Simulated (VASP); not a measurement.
## GW on ZrS2: a test of the settings

Aim: test the GW correction to the gap of ZrS2. The starting structure is a cell with measured lattice constants from the literature and the atomic positions of a computed structure of the Materials Project. Cell and atoms stay as given.

Calculated with VASP 6.6.1; GW on LDA orbitals, with plane waves and PAW data sets made for GW.

### Step 1. The structure

It takes space group P-3m1 (No. 164, trigonal). Conventional cell: a = 3.661 Å, b = 3.661 Å, c = 5.827 Å, α = 90.00°, β = 90.00°, γ = 120.00°. Nearest to Zr lie 6 S at 2.53 Å. Nearest to S lie 3 Zr at 2.53 Å. Farther neighbours and most contacts between anions are not listed.

### Step 2. G0W0 (response cutoff 100 eV, 4×4×2 mesh)

It reads the orbitals and their derivatives (WAVECAR and WAVEDER) of a run with the empty bands, which follows a ground-state run; neither is shown.

INCAR reads:

```
SYSTEM = ZrS2
PREC = Accurate
ENCUT = 370
ISMEAR = 0
SIGMA = 0.01
LREAL = .FALSE.
GGA = CA
NBANDS = 156
ALGO = EVGW0
NELMGW = 1
ENCUTGW = 100
NOMEGA = 40
PRECFOCK = Fast
NBANDSGW = 20
LWAVE = .FALSE.
LCHARG = .FALSE.
```

POSCAR reads:

```
ZrS2
1.0
    3.6614999931      0.0000000000      0.0000000000
   -1.8307499965      3.1709520100      0.0000000000
    0.0000000000      0.0000000000      5.8270000000
Zr S
1 2
Direct
    0.0000000000      0.0000000000      0.0000000000
    0.3333333333      0.6666666667      0.2379099700
    0.6666666667      0.3333333333      0.7620900300
```

KPOINTS reads:

```
Automatic mesh
0
Gamma
4 4 2
0 0 0
```

Potentials, in the order of the species: Zr_sv_GW and S_GW (LDA family, release 64).

On the command line:

```
$ mpirun -np 4 vasp_std
```

What it wrote:

```text
[banner, memory and clock lines left out]
running    4 mpi-ranks, on    1 nodes
 distrk:  each k-point on    4 cores,    1 groups
 distr:  one band on    1 cores,    4 groups

 POSCAR found type information on POSCAR ZrS
 POSCAR found :  2 types and       3 ions
|                                                                             |
|           W    W    AA    RRRRR   N    N  II  N    N   GGGG   !!!           |
|           W    W   A  A   R    R  NN   N  II  NN   N  G    G  !!!           |
|           W    W  A    A  R    R  N N  N  II  N N  N  G       !!!           |
|           W WW W  AAAAAA  RRRRR   N  N N  II  N  N N  G  GGG   !            |
|           WW  WW  A    A  R   R   N   NN  II  N   NN  G    G                |
|           W    W  A    A  R    R  N    N  II  N    N   GGGG   !!!           |
|                                                                             |
|     The default for ENCUTGWSOFT is different in this version of VASP.       |
|     please manually set ENCUTGWSOFT =100 in the INCAR file.                 |
|                                                                             |

 LDA part: xc-table for (Slater(with rela. corr.)+CA(PZ))
 , standard interpolation
 found WAVECAR, reading the header
 POSCAR, INCAR and KPOINTS ok, starting setup
 FFT: planning ... GRIDC
 FFT: planning ... GRID_SOFT
 FFT: planning ... GRID
 reading WAVECAR
 the WAVECAR file was read successfully
 initial charge from wavefunction
 available memory per node:     74.18 GB, setting MAXMEM to     75965

 The Fermi energy was updated, please check that it is located mid-gap
 values below the HOMO (VB) or above the LUMO (CB) will cause erroneous energies
 E-fermi :   4.9282

 calculate exact exchange contribution
 the WAVEDER file was read successfully
|                                                                             |
|           W    W    AA    RRRRR   N    N  II  N    N   GGGG   !!!           |
|           W    W   A  A   R    R  NN   N  II  NN   N  G    G  !!!           |
|           W    W  A    A  R    R  N N  N  II  N N  N  G       !!!           |
|           W WW W  AAAAAA  RRRRR   N  N N  II  N  N N  G  GGG   !            |
|           WW  WW  A    A  R   R   N   NN  II  N   NN  G    G                |
|           W    W  A    A  R    R  N    N  II  N    N   GGGG   !!!           |
|                                                                             |
|     Automatic setting of frequency mesh for GW failed. Frequency mesh       |
|     properly not suitable for determining QP energies. Consider             |
|     increasing number of kpoints.                                           |
|                                                                             |

energies w=
    0.000    0.000    0.884    0.000    1.762    0.000    2.630    0.000
    3.484    0.000    4.321    0.000    5.140    0.000    5.940    0.000
    6.723    0.000    7.490    0.000    8.243    0.000    8.986    0.000
    9.722    0.000   10.455    0.000   11.190    0.000   11.931    0.000
   12.684    0.000   13.454    0.000   14.248    0.000   15.073    0.000
   15.938    0.000   16.854    0.000   17.832    0.000   18.887    0.000
   20.039    0.000   21.310    0.000   22.733    0.000   24.344    0.000
   26.201    0.000   28.375    0.000   30.969    0.000   34.138    0.000
   38.107    0.000   43.240    0.000   50.150    0.000   59.953    0.000
   74.925    0.000  100.521    0.000  153.956    0.000  332.820    0.000
 responsefunction array rank=     160
 LDA part: xc-table for (Slater(with rela. corr.)+CA(PZ))
 , standard interpolation

 min. memory requirement per mpi rank    116.9 MB, per node    467.8 MB

 allocating  10 responsefunctions rank=   160
 shmem allocating  40 responsefunctions rank=   160
 response function shared by NCSHMEM nodes    1
 Doing           10  frequencies on each core in blocks of           40
NQ=   1    0.0000    0.0000    0.0000,
|.........|.........|.........|.........|.........|.........|.........|.........
 performed        160000 updates of chi_q(r,r)
 total number of BLAS operations         27.75 Gflops
NQ=   2    0.2500    0.0000    0.0000,
|.........|.........|.........|.........|.........|.........|.........|.........
 performed        470000 updates of chi_q(r,r)
 total number of BLAS operations         85.85 Gflops
NQ=   3    0.5000    0.0000    0.0000,
|.........|.........|.........|.........|.........|.........|.........|.........
 performed        705000 updates of chi_q(r,r)
 total number of BLAS operations        134.06 Gflops
NQ=   4    0.2500    0.2500    0.0000,
|.........|.........|.........|.........|.........|.........|.........|.........
 performed       1015000 updates of chi_q(r,r)
 total number of BLAS operations        192.17 Gflops
NQ=   5    0.0000    0.0000    0.5000,
|.........|.........|.........|.........|.........|.........|.........|.........
 performed       1175000 updates of chi_q(r,r)
 total number of BLAS operations        218.06 Gflops
NQ=   6    0.2500    0.0000    0.5000,
|.........|.........|.........|.........|.........|.........|.........|.........
 performed       1485000 updates of chi_q(r,r)
 total number of BLAS operations        270.97 Gflops
NQ=   7    0.5000    0.0000    0.5000,
|.........|.........|.........|.........|.........|.........|.........|.........
 performed       1720000 updates of chi_q(r,r)
 total number of BLAS operations        314.48 Gflops
NQ=   8    0.2500    0.2500    0.5000,
|.........|.........|.........|.........|.........|.........|.........|.........
 performed       2030000 updates of chi_q(r,r)
 total number of BLAS operations        378.02 Gflops
 resolving degeneracies of screened two electron integrals

 calculate QP shifts <psi_nk| G(iteration)W_0 |psi_nk>: iteration 1
 entering main loop
```

It took 30 s on 4 MPI ranks of Intel Xeon 6975P-C (Granite Rapids), shared host; peak memory 0.69 GiB.

The logs omit lines about the potential files and the build; timing stands in the text.

From OUTCAR (step 2):

```text
ion  position               nearest neighbor table
   1  0.000  0.000  0.000-   2 2.53   3 2.53   2 2.53   3 2.53   3 2.53   2 2.53
   2  0.333  0.667  0.238-   1 2.53   1 2.53   1 2.53
   3  0.667  0.333  0.762-   1 2.53   1 2.53   1 2.53

  LATTYP: Found a hexagonal cell.
 ALAT       =     3.6614999931
 C/A-ratio  =     1.5914242827

 Subroutine GETGRP returns: Found 12 space group operations
 (whereof 12 operations were pure point group operations)

The static configuration has the point symmetry D_3d.

 Found      8 irreducible k-points:

   k-points           NKPTS =      8   k-points in BZ     NKDIM =     32   number of bands    NBANDS=    156

   dimension x,y,z NGX =    24 NGY =   24 NGZ =   40
   dimension x,y,z NGXF=    48 NGYF=   48 NGZF=   80

   ENCUT  =  370.0 eV  27.19 Ry    5.21 a.u.   5.74  5.74  9.14*2*pi/ulx,y,z

   NELECT =      24.0000    total number of electrons

  energy-cutoff  :      370.00
  volume of cell :       67.65
      direct lattice vectors                 reciprocal lattice vectors
     3.661499993  0.000000000  0.000000000     0.273112113  0.157681352  0.000000000
    -1.830749997  3.170952010  0.000000000     0.000000000  0.315362704  0.000000000
     0.000000000  0.000000000  5.827000000     0.000000000  0.000000000  0.171614896

 k-points in reciprocal lattice and weights: Automatic mesh
   0.00000000  0.00000000  0.00000000       0.031
   0.25000000  0.00000000  0.00000000       0.188
   0.50000000  0.00000000  0.00000000       0.094
   0.25000000  0.25000000  0.00000000       0.188
   0.00000000  0.00000000  0.50000000       0.031
   0.25000000  0.00000000  0.50000000       0.188
   0.50000000  0.00000000  0.50000000       0.094
   0.25000000  0.25000000  0.50000000       0.188

 E-fermi :   4.9282

 QP shifts <psi_nk| G(iteration)W_0 |psi_nk>: iteration 1
 for sc-GW calculations column KS-energies equals QP-energies in previous step
 and V_xc(KS)=  KS-energies - (<T + V_ion + V_H > + <T+V_H+V_ion>^1  + <V_x>^1)
 k-point   1 :       0.0000    0.0000    0.0000
  band No.  KS-energies  QP-energies   sigma(KS)   V_xc(KS)     V^pw_x(r,r')   Z            occupation Imag(sigma)
    ...
      9       1.3703       1.0666     -14.2272     -13.8176     -16.8262       0.7414       2.0000       0.4399
     10       4.3389       4.0113     -14.2872     -13.8541     -16.1255       0.7565       2.0000       0.2528
     11       4.3389       4.0113     -14.2872     -13.8541     -16.1255       0.7565       2.0000       0.2528
     12       4.4753       4.1625     -13.9290     -13.5125     -15.7021       0.7510       2.0000       0.2567
     13       5.8590       6.8484     -12.9056     -14.2044      -8.3207       0.7618       0.0000      -0.3318
     14       5.8590       6.8484     -12.9056     -14.2044      -8.3207       0.7618       0.0000      -0.3318
     15       6.8960       7.8451     -12.5326     -13.7950      -7.6328       0.7518       0.0000      -0.4143
     16       9.6316      10.6317     -13.2673     -14.5811      -8.8844       0.7613       0.0000      -0.3863
    ...

 k-point   2 :       0.2500    0.0000    0.0000
  band No.  KS-energies  QP-energies   sigma(KS)   V_xc(KS)     V^pw_x(r,r')   Z            occupation Imag(sigma)
    ...
      9       1.7095       1.4023     -14.3204     -13.9063     -16.8692       0.7418       2.0000       0.4162
     10       1.8663       1.4703     -13.4710     -12.9404     -15.9073       0.7463       2.0000       0.4054
     11       3.3461       3.0317     -13.9370     -13.5193     -15.7882       0.7528       2.0000       0.2828
     12       4.0938       3.7859     -13.7572     -13.3460     -15.6047       0.7488       2.0000       0.2706
     13       5.8666       6.7149     -12.4285     -13.5423      -8.2311       0.7616       0.0000      -0.3075
     14       7.0692       8.0480     -13.3116     -14.6150      -8.4360       0.7510       0.0000      -0.4031
     15       7.4600       8.4298     -12.9620     -14.2533      -7.9560       0.7509       0.0000      -0.4407
     16       9.3667      10.3701     -12.8856     -14.1882      -8.3565       0.7704       0.0000      -0.3761
    ...

 k-point   3 :       0.5000    0.0000    0.0000
  band No.  KS-energies  QP-energies   sigma(KS)   V_xc(KS)     V^pw_x(r,r')   Z            occupation Imag(sigma)
    ...
      9       1.8202       1.2854     -13.3687     -12.6527     -16.1463       0.7469       2.0000       0.4339
     10       1.9240       1.6021     -13.2151     -12.7826     -15.5204       0.7443       2.0000       0.4179
     11       2.6388       2.1781     -13.1081     -12.4910     -15.5220       0.7466       2.0000       0.3832
     12       3.1563       2.7221     -13.9236     -13.3443     -16.2006       0.7496       2.0000       0.3205
     13       5.5844       6.3701     -12.2961     -13.3267      -8.3688       0.7624       0.0000      -0.2805
     14       7.5983       8.7378     -13.9173     -15.4468      -8.3827       0.7450       0.0000      -0.4731
     15       7.8266       8.9323     -13.7031     -15.1869      -8.2020       0.7452       0.0000      -0.4893
     16      10.4097      11.5459     -14.1960     -15.7002      -9.2218       0.7554       0.0000      -0.5174
    ...

 k-point   4 :       0.2500    0.2500    0.0000
  band No.  KS-energies  QP-energies   sigma(KS)   V_xc(KS)     V^pw_x(r,r')   Z            occupation Imag(sigma)
    ...
      9       1.5824       1.1547     -13.5626     -12.9873     -16.2629       0.7435       2.0000       0.4563
     10       1.9927       1.5543     -13.1022     -12.5166     -15.5238       0.7488       2.0000       0.4132
     11       2.3045       1.9557     -13.9097     -13.4384     -16.3969       0.7400       2.0000       0.3989
     12       3.2878       2.8980     -13.6826     -13.1613     -15.8816       0.7477       2.0000       0.3200
     13       6.4231       7.3151     -12.6634     -13.8399      -8.1366       0.7582       0.0000      -0.3496
     14       7.4154       8.3273     -13.2634     -14.4755      -8.6547       0.7523       0.0000      -0.4052
     15       7.6472       8.7600     -13.7187     -15.2054      -8.3696       0.7485       0.0000      -0.4538
     16       9.0853      10.1079     -12.8527     -14.1891      -8.0664       0.7652       0.0000      -0.4239
    ...

[... 4 further parts left out ...]
```

G0W0 (response cutoff 100 eV, 4×4×2 mesh): the quasiparticle gap on this mesh is 2.030 eV, +1.125 eV from the LDA gap on the same points, with 156 bands.

### Step 3. G0W0 (response cutoff 160 eV, 4×4×2 mesh)

It reads the orbitals and their derivatives (WAVECAR and WAVEDER) of a run with the empty bands, which follows a ground-state run; neither is shown.

INCAR: that of step 2 with these lines changed.

```diff
@@ -7,6 +7,6 @@
 GGA = CA
-NBANDS = 156
+NBANDS = 312
 ALGO = EVGW0
 NELMGW = 1
-ENCUTGW = 100
+ENCUTGW = 160
 NOMEGA = 40
```

POSCAR is that of step 2.

KPOINTS is that of step 2.

On the command line:

```
$ mpirun -np 4 vasp_std
```

What it wrote:

```text
[banner, memory and clock lines left out]
running    4 mpi-ranks, on    1 nodes
[...]
|                                                                             |
|           W    W    AA    RRRRR   N    N  II  N    N   GGGG   !!!           |
|           W    W   A  A   R    R  NN   N  II  NN   N  G    G  !!!           |
|           W    W  A    A  R    R  N N  N  II  N N  N  G       !!!           |
|           W WW W  AAAAAA  RRRRR   N  N N  II  N  N N  G  GGG   !            |
|           WW  WW  A    A  R   R   N   NN  II  N   NN  G    G                |
|           W    W  A    A  R    R  N    N  II  N    N   GGGG   !!!           |
|                                                                             |
|     The default for ENCUTGWSOFT is different in this version of VASP.       |
|     please manually set ENCUTGWSOFT =160 in the INCAR file.                 |
|                                                                             |

 LDA part: xc-table for (Slater(with rela. corr.)+CA(PZ))
[...]
total number of BLAS operations       1093.89 Gflops
NQ=   4    0.2500    0.2500    0.0000,
|.........|.........|.........|.........|.........|.........|.........|.........
 performed       2068000 updates of chi_q(r,r)
 total number of BLAS operations       1596.97 Gflops
NQ=   5    0.0000    0.0000    0.5000,
|.........|.........|.........|.........|.........|.........|.........|.........
 performed       2398000 updates of chi_q(r,r)
 total number of BLAS operations       1874.31 Gflops
NQ=   6    0.2500    0.0000    0.5000,
|.........|.........|.........|.........|.........|.........|.........|.........
 performed       3027000 updates of chi_q(r,r)
 total number of BLAS operations       2383.78 Gflops
NQ=   7    0.5000    0.0000    0.5000,
|.........|.........|.........|.........|.........|.........|.........|.........
 performed       3507000 updates of chi_q(r,r)
 total number of BLAS operations       2729.38 Gflops
NQ=   8    0.2500    0.2500    0.5000,
|.........|.........|.........|.........|.........|.........|.........|.........
 performed       4136000 updates of chi_q(r,r)
 total number of BLAS operations       3213.54 Gflops
 resolving degeneracies of screened two electron integrals

 calculate QP shifts <psi_nk| G(iteration)W_0 |psi_nk>: iteration 1
 entering main loop
[key lines of the parts left out:]
E-fermi :   4.9282
```

Wall time 66 s (4 MPI ranks); peak memory 1.1 GiB.

OUTCAR, selected parts (step 3):

```text
 QP shifts <psi_nk| G(iteration)W_0 |psi_nk>: iteration 1
 for sc-GW calculations column KS-energies equals QP-energies in previous step
 and V_xc(KS)=  KS-energies - (<T + V_ion + V_H > + <T+V_H+V_ion>^1  + <V_x>^1)
 k-point   1 :       0.0000    0.0000    0.0000
  band No.  KS-energies  QP-energies   sigma(KS)   V_xc(KS)     V^pw_x(r,r')   Z            occupation Imag(sigma)
    ...
      9       1.3703       0.8527     -14.5175     -13.8176     -16.8262       0.7395       2.0000       0.4459
     10       4.3389       3.7549     -14.6286     -13.8541     -16.1255       0.7541       2.0000       0.2620
     11       4.3389       3.7549     -14.6286     -13.8541     -16.1255       0.7541       2.0000       0.2620
     12       4.4753       3.9197     -14.2550     -13.5125     -15.7021       0.7482       2.0000       0.2645
     13       5.8590       6.6696     -13.1364     -14.2044      -8.3207       0.7590       0.0000      -0.3145
     14       5.8590       6.6696     -13.1364     -14.2044      -8.3207       0.7590       0.0000      -0.3145
     15       6.8960       7.6692     -12.7634     -13.7950      -7.6328       0.7496       0.0000      -0.3982
     16       9.6316      10.3887     -13.5824     -14.5811      -8.8844       0.7581       0.0000      -0.3711
    ...

[... 1 part as in an earlier step ...]

[... 2 further parts left out ...]
[key lines of the parts left out:]
E-fermi :   4.9282
```

G0W0 (response cutoff 160 eV, 4×4×2 mesh): the quasiparticle gap on this mesh is 2.107 eV, +1.201 eV from the LDA gap on the same points, with 312 bands.

### A fault in the set-up: too few frequencies

One thing was left open. The log of the run of step 3 says:

```text
 -----------------------------------------------------------------------------
|                                                                             |
|           W    W    AA    RRRRR   N    N  II  N    N   GGGG   !!!           |
|           W    W   A  A   R    R  NN   N  II  NN   N  G    G  !!!           |
|           W    W  A    A  R    R  N N  N  II  N N  N  G       !!!           |
|           W WW W  AAAAAA  RRRRR   N  N N  II  N  N N  G  GGG   !            |
|           WW  WW  A    A  R   R   N   NN  II  N   NN  G    G                |
|           W    W  A    A  R    R  N    N  II  N    N   GGGG   !!!           |
|                                                                             |
|     Automatic setting of frequency mesh for GW failed. Frequency mesh       |
|     properly not suitable for determining QP energies. Consider             |
|     increasing number of kpoints.                                           |
|                                                                             |
 -----------------------------------------------------------------------------
```

With NOMEGA = 40 and the range left to VASP, the grid reaches 308 eV, and near 10 eV its points lie 0.73 eV apart. Its first step, 0.88 eV, is too large beside a starting gap of 0.91 eV. The warning suggests more k points, but the grid itself can be refined on the same mesh. Unless CSHIFT is set, fewer frequencies also mean a wider broadening of the response, and a wide broadening shifts the quasiparticle levels.

The rerun takes more frequencies, sets the end of the grid's dense part (OMEGAMAX), and fixes CSHIFT so that grid and broadening can be tested one at a time. After a fresh ground state and empty bands, the GW step runs with these changes:

```diff
-NOMEGA = 40
+NOMEGA = 384
+MAXMEM = 1400
+OMEGAMAX = 30
+CSHIFT = 0.2
```

MAXMEM only caps each rank's memory. Started by `mpirun -np 8 vasp_std`, it gives these band edges in OUTCAR:

```text
 k-point   1 :       0.0000    0.0000    0.0000
  band No.  KS-energies  QP-energies   sigma(KS)   V_xc(KS)     V^pw_x(r,r')   Z            occupation Imag(sigma)
    ...
     12       4.4753       4.0399     -14.1115     -13.5126     -15.7022       0.7268       2.0000       0.0343
    ...
 k-point   7 :       0.5000    0.0000    0.5000
  band No.  KS-energies  QP-energies   sigma(KS)   V_xc(KS)     V^pw_x(r,r')   Z            occupation Imag(sigma)
    ...
     13       5.3813       5.8951     -12.4467     -13.1432      -8.0297       0.7378       0.0000      -0.0507
```

All runs of the test:

| run | NOMEGA | OMEGAMAX (eV) | CSHIFT (eV) | spacing near 10 eV (eV) | grid warning | gap (eV) | wall time |
| --- | --- | --- | --- | --- | --- | --- | --- |
| first run | 40 | default | default | 0.73 | yes | 2.107 | 66 s |
| the same again | 40 | default | default | 0.73 | yes | 2.107 | 64 s |
| test | 192 | 30 | 0.4 | 0.30 | no | 1.884 | 80 s |
| test | 192 | 30 | 0.2 | 0.30 | no | 1.857 | 84 s |
| rerun | 384 | 30 | 0.2 | 0.15 | no | 1.855 | 2 min |

Doubling the grid from 192 to 384 points moves the gap by 2 meV, and the warning is gone. Halving the broadening from 0.4 to 0.2 eV moves it by 27 meV. The rerun is thus converged in the frequency integration to about 0.03 eV. The first run was on 4 MPI ranks of Intel Xeon 6975P-C (Granite Rapids), shared host. The new runs used another build of VASP 6.6.1, on 8 MPI ranks of AMD EPYC (Zen 4) in a virtual machine, shared host.

Each of these GW runs was repeated in this way:

| run | first gap (eV) | rerun (eV) | change (eV) | direct gap (eV) | NOMEGA | last doubling (eV) | wall time, on various hosts |
| --- | --- | --- | --- | --- | --- | --- | --- |
| G0W0 on LDA, 156 bands, ENCUTGW 100 eV (step 2) | 2.030 | 1.785 | -0.245 | 2.686 → 2.416 | 40 → 384 | +0.001 | 30 s (4 ranks) → 43 s (6 ranks) |
| G0W0 on LDA, 312 bands, ENCUTGW 160 eV (step 3) | 2.107 | 1.855 | -0.252 | 2.750 → 2.475 | 40 → 384 | -0.002 | 66 s (4 ranks) → 2 min (8 ranks) |

The coarse grids put every gap about 0.25 eV too high. The reruns' values replace them. Differences between these gaps change by up to 0.007 eV. Anything else that rests on VASP's first quasiparticle levels still carries the first grid's error. The reruns keep the bands, response cutoff and k mesh of the first, so they say nothing about convergence in those.

(Part 1 of 3 ends here.)

[Lines on the potential files, build, host, timing and source positions are cut from VASP's logs without a mark.]

[Logs are printed without paths, hosts, clocks, repeated set-up lines and the standing remarks that a program may print on its own settings, such as how far it seeks lower states.]

[Hosts, paths, dates, database ids (printed as entryN), source tags and the programs' standing remarks are cut or masked in the printed files.]
